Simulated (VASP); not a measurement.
# Os in VASP: further runs

Runs on Os. Level: PBE. Tasks: single point, relaxation of the atoms.

Program: VASP 6.6.1. These are calculated values, not measurements. Logs are shortened: lines on timing, memory, paths and dates and some standing lists are left out, and cuts for length are marked.

## (1) The cell of the first run

The cell holds a slab with vacuum, 7 atoms: a = 2.753 Å, b = 2.753 Å, c = 28.053 Å, α = 90.00°, β = 90.00°, γ = 120.00°.

The slab is cut from a database's or a generator's crystal, which needn't be the stable form of the element.

## (2) Single point, PBE ((0 0 1) slab, atoms relaxed)

INCAR reads:

```
SYSTEM = Os
PREC = Accurate
ENCUT = 520
EDIFF = 1E-6
ISMEAR = 0
SIGMA = 0.1
LREAL = .FALSE.
LASPH = .TRUE.
NELM = 100
ALGO = Fast
ISIF = 2
LWAVE = .FALSE.
LCHARG = .TRUE.
LDIPOL = .TRUE.
IDIPOL = 3
DIPOL = 0.5 0.5 0.500
GGA = PE
LELF = .TRUE.
LVHAR = .TRUE.
LVACPOTAV = .TRUE.
NBANDS = 37
```

KPOINTS reads:

```
regular mesh
0
G
  15 15 1
  0 0 0
```

POSCAR reads:

```
Os
1.0
    2.7528310569      0.0000000000      0.0000000000
   -1.3764155284      2.3840216276      0.0000000000
    0.0000000000      0.0000000000     28.0528968982
Os
7
Direct
    0.3333333333      0.6666666667      0.2698251798
    0.6666666667      0.3333333333      0.3445362743
    0.3333333333      0.6666666667      0.4219852498
    0.6666666667      0.3333333333      0.5000000020
    0.3333333333      0.6666666667      0.5780147473
    0.6666666667      0.3333333333      0.6554637274
    0.3333333333      0.6666666667      0.7301748193
```

Potentials or basis: VASP PAW PBE potentials, release 64 (Os).

On the command line:

```
> cat potpaw_PBE.64/Os/POTCAR > POTCAR
> mpirun -np 1 vasp_std > vasp.out
```

OUTCAR:

```text
SYSTEM = Os
   PREC = Accurate
   ENCUT = 520
   EDIFF = 1E-6
   ISMEAR = 0
   LREAL = .FALSE.
   LASPH = .TRUE.
   NELM = 100
   ISIF = 2
   GGA = PE

 ion  position               nearest neighbor table
   1  0.333  0.667  0.270-   2 2.63   2 2.63   2 2.63
   2  0.667  0.333  0.345-   1 2.63   1 2.63   1 2.63   3 2.69   3 2.69   3 2.69
   3  0.333  0.667  0.422-   2 2.69   2 2.69   2 2.69   4 2.70   4 2.70   4 2.70
   4  0.667  0.333  0.500-   5 2.70   5 2.70   5 2.70   3 2.70   3 2.70   3 2.70
   5  0.333  0.667  0.578-   6 2.69   6 2.69   6 2.69   4 2.70   4 2.70   4 2.70
   6  0.667  0.333  0.655-   7 2.63   7 2.63   7 2.63   5 2.69   5 2.69   5 2.69
   7  0.333  0.667  0.730-   6 2.63   6 2.63   6 2.63

  LATTYP: Found a hexagonal cell.
 ALAT       =     2.7528310569
 C/A-ratio  =    10.1905624858

  Lattice vectors:

 A1 = (   2.7528310569,   0.0000000000,   0.0000000000)
 A2 = (  -1.3764155284,   2.3840216276,   0.0000000000)
 A3 = (   0.0000000000,   0.0000000000,  28.0528968982)

Analysis of symmetry for initial positions (statically):
=====================================================================
 Subroutine PRICEL returns:
 Original cell was already a primitive cell.

 Routine SETGRP: Setting up the symmetry group for a
 hexagonal supercell.

 Subroutine GETGRP returns: Found 12 space group operations
 (whereof 12 operations were pure point group operations)
 out of a pool of 24 trial point group operations.

The static configuration has the point symmetry D_3h.

Analysis of symmetry for dynamics (positions and initial velocities):
=====================================================================
 Subroutine PRICEL returns:
 Original cell was already a primitive cell.

 Routine SETGRP: Setting up the symmetry group for a
 hexagonal supercell.

 Subroutine GETGRP returns: Found 12 space group operations
 (whereof 12 operations were pure point group operations)
 out of a pool of 24 trial point group operations.

The dynamic configuration has the point symmetry D_3h.

 Subroutine INISYM returns: Found 12 space group operations
 (whereof 12 operations are pure point group operations),
 and found     1 'primitive' translations

----------------------------------------------------------------------------------------

                                     Primitive cell

  volume of cell :     184.1058

  direct lattice vectors                    reciprocal lattice vectors
     2.752831057  0.000000000  0.000000000     0.363262394  0.209729641  0.000000000
    -1.376415528  2.384021628  0.000000000     0.000000000  0.419459282  0.000000000
     0.000000000  0.000000000 28.052896898     0.000000000  0.000000000  0.035646942

  length of vectors
     2.752831057  2.752831057 28.052896898     0.419459282  0.419459282  0.035646942

  position of ions in fractional coordinates (direct lattice)
     0.333333333  0.666666667  0.269825180
     0.666666667  0.333333333  0.344536274
     0.333333333  0.666666667  0.421985250
     0.666666667  0.333333333  0.500000002
     0.333333333  0.666666667  0.578014747
     0.666666667  0.333333333  0.655463727
     0.333333333  0.666666667  0.730174819

  ion indices of the primitive-cell ions
   primitive index   ion index
                 1           1
                 2           2
                 3           3
                 4           4
                 5           5
                 6           6
                 7           7

----------------------------------------------------------------------------------------

 KPOINTS: regular mesh

Automatic generation of k-mesh.
 Grid dimensions read from file:
 generate k-points for:   15   15    1

 Generating k-lattice:

  Cartesian coordinates                     Fractional coordinates (reciprocal lattice)
     0.024217493  0.013981976  0.000000000     0.066666667 -0.000000000  0.000000000
     0.000000000  0.027963952  0.000000000     0.000000000  0.066666667  0.000000000
     0.000000000  0.000000000  0.035646942     0.000000000  0.000000000  1.000000000

  Length of vectors
     0.027963952  0.027963952  0.035646942

  Shift w.r.t. Gamma in fractional coordinates (k-lattice)
     0.000000000  0.000000000  0.000000000

 Subroutine IBZKPT returns following result:
 ===========================================

 Found     27 irreducible k-points:

 Following reciprocal coordinates:
            Coordinates               Weight
  0.000000  0.000000  0.000000      1.000000
  0.066667  0.000000  0.000000      6.000000
  0.133333 -0.000000  0.000000      6.000000
  0.200000  0.000000  0.000000      6.000000
  0.266667 -0.000000  0.000000      6.000000
  0.333333  0.000000  0.000000      6.000000
[... 16 lines left out ...]
  0.333333  0.200000  0.000000     12.000000
  0.400000  0.200000  0.000000      6.000000
 [... further k-points ...]
   k-points           NKPTS =     27   k-points in BZ     NKDIM =     27   number of bands    NBANDS=     37
   number of dos      NEDOS =    301   number of ions     NIONS =      7
   total plane-waves  NPLWV =  84000
   dimension x,y,z NGX =    20 NGY =   20 NGZ =  210
   dimension x,y,z NGXF=    40 NGYF=   40 NGZF=  420
   ions per type =               7
   NGX,Y,Z   is equivalent  to a cutoff of  12.08, 12.08, 12.44 a.u.
   NGXF,Y,Z  is equivalent  to a cutoff of  24.16, 24.16, 24.89 a.u.
 SYSTEM =  Os
   PREC   = accura    normal or accurate (medium, high low for compatibility)
   ISTART =      0    job   : 0-new  1-cont  2-samecut
   ICHARG =      2    charge: 1-file 2-atom 10-const
   ISPIN  =      1    spin polarized calculation?
   LNONCOLLINEAR =      F non collinear calculations
   LSORBIT =      F    spin-orbit coupling
   LASPH  =      T    aspherical Exc in radial PAW
   ENCUT  =  520.0 eV  38.22 Ry    6.18 a.u.   5.12  5.12 52.16*2*pi/ulx,y,z
   NELM   =    100;   NELMIN=  2; NELMDL= -5     # of ELM steps
   EDIFF  = 0.1E-05   stopping-criterion for ELM
   LREAL  =      F    real-space projection
   EDIFFG = 0.1E-04   stopping-criterion for IOM
   NSW    =      0    number of steps for IOM
   IBRION =     -1    ionic relax: 0-MD 1-quasi-New 2-CG
   NFREE  =      0    steps in history (QN), initial steepest desc. (CG)
   ISIF   =      2    stress and relaxation
   ISYM   =      2    0-nonsym 1-usesym 2-fastsym
   POTIM  = 0.5000    time-step for ionic-motion
   TEBEG  =    0.0;   TEEND  =   0.0 temperature during run
   PSTRESS=    0.0 pullay stress
   NELECT =      56.0000    total number of electrons
   NUPDOWN=      -1.0000    fix difference up-down
   EMIN   =  10.00;   EMAX   =-10.00  energy-range for DOS
   EFERMI =   0.00;   METHOD = LEGACY
   ISMEAR =     0;   SIGMA  =   0.10  broadening in eV -4-tet -1-fermi 0-gaus
   EFERMI_NEDOS =   21; number of points for ismear=-14 and -15
   IALGO  =     68    algorithm
   IMIX   =      4    mixing-type and parameters
     AMIX     =   0.40;   BMIX     =  1.00
     AMIX_MAG =   1.60;   BMIX_MAG =  1.00
  volume/ion in A,a.u.               =      26.30       177.49
  Fermi-wavevector in a.u.,A,eV,Ry     =   1.100986  2.080561 16.492568  1.212170
  Thomas-Fermi vector in A             =   2.237406
   LORBIT       =      0    0 simple, 1 ext, 2 COOP (PROOUT), +10 PAW based schemes
   GGA     = PE    functional components
   LHFCALC =     F    Hartree Fock is set to
   AEXX    =    0.0000 exact exchange contribution
   IVDW    =     0    specifies the selected vdW correction
   LEPSILON=     F    determine dielectric tensor
   LRPA    =     F    only Hartree local field effects (RPA)
 non-spin polarized calculation
 RMM-DIIS sequential band-by-band and
 Gauss-broadening in eV      SIGMA  =   0.10
  energy-cutoff  :      520.00
  volume of cell :      184.11
 maximum number of plane-waves:      4990
   NGX = 11   NGY = 11   NGZ =105

 dipolmoment           0.000000      0.000000     -0.000000 electrons x Angstroem

 number of electron      55.9999998 magnetization

 dipolmoment           0.000000      0.000000      0.000000 electrons x Angstroem

 Free energy of the ion-electron system (eV)
  ---------------------------------------------------
  ext. energy  EPLUGINS =         0.00000000
  ---------------------------------------------------
  free energy    TOTEN  =       -76.33080715 eV

  energy without entropy =      -76.29990502  energy(sigma->0) =      -76.31535609

 E-fermi :   2.5853     XC(G=0):  -8.2987

 val. band max:        2.5832679084   @ k =   0.2000   0.2000   0.0000
 cond. band min:       2.5966971115   @ k =   0.1333  -0.0000   0.0000
 fundamental gap:      0.0134292032
 Fermi energy:         2.5852520517

 k-point     1 :       0.0000    0.0000    0.0000
  band No.  band energies     occupation
      1      -8.0183      2.00000
      2      -7.4817      2.00000
      3      -6.5313      2.00000
      4      -5.5474      2.00000
      5      -5.0460      2.00000
      6      -4.8949      2.00000
[... 29 lines left out ...]
     36       3.4957      0.00000
     37       3.4957      0.00000

 k-point     2 :       0.0667    0.0000    0.0000
  band No.  band energies     occupation
      1      -7.8442      2.00000
      2      -7.3126      2.00000
      3      -6.3672      2.00000
      4      -5.3798      2.00000
      5      -4.8831      2.00000
      6      -4.7259      2.00000
[... 29 lines left out ...]
     36       3.4664      0.00000
     37       3.6189      0.00000

 k-point     3 :       0.1333   -0.0000    0.0000
  band No.  band energies     occupation
      1      -7.3444      2.00000
      2      -6.8329      2.00000
      3      -5.9123      2.00000
      4      -4.9229      2.00000
      5      -4.4432      2.00000
      6      -4.2675      2.00000
[... 29 lines left out ...]
     36       3.3969      0.00000
     37       3.9414      0.00000
[... 761 lines left out ...]
 k-point    23 :       0.3333    0.2000    0.0000
  band No.  band energies     occupation
      1      -4.0094      2.00000
      2      -4.0087      2.00000
      3      -3.7357      2.00000
      4      -3.6936      2.00000
      5      -3.2619      2.00000
      6      -3.1723      2.00000
[... 29 lines left out ...]
     36       6.8715      0.00000
     37       7.0668      0.00000

 k-point    24 :       0.4000    0.2000    0.0000
  band No.  band energies     occupation
      1      -4.0587      2.00000
      2      -4.0437      2.00000
      3      -3.7929      2.00000
      4      -3.6749      2.00000
      5      -3.3160      2.00000
      6      -3.1985      2.00000
[... 29 lines left out ...]
     36       7.5655      0.00000
     37       7.8587      0.00000

 [... further k-points ...]

------------------------ aborting loop because EDIFF is reached ----------------------------------------

  FORCE on cell =-STRESS in cart. coord.  units (eV):
  Direction    XX          YY          ZZ          XY          YZ          ZX
  --------------------------------------------------------------------------------------
  -------------------------------------------------------------------------------------
  Total       -4.2472727     -4.2472727     -0.1554964     -0.0000000      0.0000000      0.0000000
  in kB      -36.9618131    -36.9618131     -1.3532044     -0.0000000      0.0000000      0.0000000
  external PRESSURE =     -25.0922769 kB  Pullay stress =       0.0000000 kB

 VOLUME and BASIS-vectors are now :
 -----------------------------------------------------------------------------
  energy-cutoff  :      520.00
  volume of cell :      184.11
      direct lattice vectors                 reciprocal lattice vectors
     2.752831057  0.000000000  0.000000000     0.363262394  0.209729641  0.000000000
    -1.376415528  2.384021628  0.000000000     0.000000000  0.419459282  0.000000000
     0.000000000  0.000000000 28.052896898     0.000000000  0.000000000  0.035646942

 POSITION                                       TOTAL-FORCE (eV/Angst)
 -----------------------------------------------------------------------------------
     -0.00000      1.58935      7.56938         0.000000     -0.000000      0.014799
      1.37642      0.79467      9.66524        -0.000000      0.000000     -0.014929
     -0.00000      1.58935     11.83791         0.000000      0.000000      0.000835
      1.37642      0.79467     14.02645        -0.000000     -0.000000      0.000000
     -0.00000      1.58935     16.21499         0.000000      0.000000     -0.000835
      1.37642      0.79467     18.38766        -0.000000     -0.000000      0.014929
     -0.00000      1.58935     20.48352         0.000000     -0.000000     -0.014799
 -----------------------------------------------------------------------------------
    total drift:                               -0.000000      0.000000      0.000002

  FREE ENERGIE OF THE ION-ELECTRON SYSTEM (eV)
  ---------------------------------------------------
  free  energy   TOTEN  =       -76.3308071547 eV

  energy  without entropy=      -76.2999050205  energy(sigma->0) =      -76.31535609

 vacuum level on the upper side and lower side of the slab         7.913         7.913
```

Wall time 3.5 min (1 thread of Intel Xeon 6975P-C (Granite Rapids), shared host); peak memory 0.34 GiB.

Results:

* Free energy: -76.3308 eV
* Largest force: 0.015 eV/Å
* Band gap on the k mesh: none (metal or under the smearing width)
* Work function of the upper face: 5.33 eV
* Work function of the lower face: 5.33 eV

Forces on the atoms (eV/Å):
```
Os   0.000  0.000  0.015
Os   0.000  0.000 -0.015
Os   0.000  0.000  0.001
Os   0.000  0.000  0.000
Os   0.000  0.000 -0.001
Os   0.000  0.000  0.015
Os   0.000  0.000 -0.015
```

The run has no spin-orbit coupling, so splittings on Os are missing.

## (3) Relaxation of the atoms, PBE ((0 0 1) slab, atoms relaxed)

INCAR reads:

```
ALGO = Fast ; DIPOL = 0.5 0.5 0.500
EDIFF = 1E-6 ; EDIFFG = -0.02
ENCUT = 520 ; GGA = PE
IBRION = 2 ; IDIPOL = 3
ISIF = 2 ; ISMEAR = 0
LASPH = True ; LCHARG = False
LDIPOL = True ; LREAL = False
LWAVE = False ; NELM = 100
NSW = 80 ; PREC = Accurate
SIGMA = 0.1
```

KPOINTS reads:

```
k-points
0
Gamma
  15 15 1
```

POSCAR reads:

```
Os
1.0
    2.7528310569      0.0000000000      0.0000000000
   -1.3764155284      2.3840216276      0.0000000000
    0.0000000000      0.0000000000     28.0528968982
Os
7
Direct
    0.3333333333      0.6666666667      0.2673520680
    0.6666666667      0.3333333333      0.3449013787
    0.3333333333      0.6666666667      0.4224506893
    0.6666666667      0.3333333333      0.5000000000
    0.3333333333      0.6666666667      0.5775493107
    0.6666666667      0.3333333333      0.6550986213
    0.3333333333      0.6666666667      0.7326479320
```

Potentials or basis: VASP PAW PBE potentials, release 64 (Os).

On the command line:

```
> cat potpaw_PBE.64/Os/POTCAR > POTCAR
> mpirun -np 1 vasp_std > vasp.out
```

Wall time 15 min (1 thread of Intel Xeon 6975P-C (Granite Rapids), shared host); peak memory 0.38 GiB.

The run converged. Its results:

```yaml
Free_energy: -76.3256 eV
Energy_gained_by_relaxing: 11.9 meV/atom
Ionic_steps: 11
Largest_force_after_relaxing: 0.009 eV/Å
```

Forces on the atoms (eV/Å):
```
Os   0.000  0.000 -0.001
Os   0.000  0.000 -0.002
Os   0.000  0.000  0.009
Os   0.000  0.000  0.000
Os   0.000  0.000 -0.009
Os   0.000  0.000  0.002
Os   0.000  0.000  0.001
```

Step by step:
| step | energy change (eV) | largest force (eV/Å) | pressure (GPa) |
| --- | --- | --- | --- |
| 1 | 0.0000 | 0.9601 | -4.62 |
| 2 | -0.0759 | 0.2818 | -3.19 |
| 3 | -0.0765 | 0.1969 | -3.33 |
| 4 | -0.0806 | 0.0582 | -3.17 |
| 5 | -0.0807 | 0.0576 | -3.14 |
| 6 | -0.0814 | 0.0472 | -3.04 |
| 7 | -0.0824 | 0.0365 | -2.84 |
| 8 | -0.0830 | 0.0449 | -2.41 |
| 9 | -0.0830 | 0.0380 | -2.51 |
| 10 | -0.0829 | 0.0722 | -2.57 |
| 11 | -0.0831 | 0.0089 | -2.52 |

Final structure:
```
Os
1.0
     2.75283    0.00000    0.00000
    -1.37642    2.38402    0.00000
     0.00000    0.00000   28.05290
Os
7
Direct
  0.33333 0.66667 0.26982
  0.66667 0.33333 0.34458
  0.33333 0.66667 0.42189
  0.66667 0.33333 0.50000
  0.33333 0.66667 0.57811
  0.66667 0.33333 0.65542
  0.33333 0.66667 0.73018
```

Levels at points of the mesh, in eV from the Fermi level:
| k point | band 22 | band 23 | band 24 | band 25 | band 26 | band 27 | band 28 | band 29 | band 30 | band 31 |
| --- | --- | --- | --- | --- | --- | --- | --- | --- | --- | --- |
| (0.00, 0.00, 0.00) | -2.52 | -2.38 | -2.38 | -2.22 | -2.22 | -1.52 | -1.25 | -1.25 | -0.66 | -0.66 |

Caveat: the bands computed are all filled at some k points, so no gap is given.

The «fundamental gap» in VASP's log is the distance between the sampled levels on either side of the Fermi energy, which even a metal has on a finite mesh.

Refining the calculation:

There is a warning in the output of one of the VASP runs behind these results (Os, PBE, 15×15×1 mesh):

```
Your highest band is occupied at some k-points! Unless you are
performing a calculation for an insulator or semiconductor, without
unoccupied bands, you have included TOO FEW BANDS!! Please increase
the parameter NBANDS in file INCAR to ensure that the highest band
is unoccupied at all k-points. It is always recommended to include
a few unoccupied bands to accelerate the convergence of
molecular-dynamics runs (even for insulators or semiconductors),
since the presence of unoccupied bands improves wavefunction
prediction and helps to suppress 'band-crossings'.
```

With 33 bands the highest one wasn't always empty. A run without an empty band can't tell whether further states should be occupied, and if they should, its results are off.

The run was repeated with this line in the INCAR, and nothing else changed:

```
NBANDS = 47
```

The warning no longer appears.

|  | first run | second run |
| --- | --- | --- |
| energy per atom, σ → 0 (eV) | -10.9019 | -10.9022 |
| pressure (GPa) | -2.52 | -2.47 |

Here the values hardly move, which could only be known by checking.

Both runs used VASP 6.6.1, the later one in a build with local bug fixes. The second took 22 min on one core of an Intel Xeon Platinum 8259CL, on a shared host.
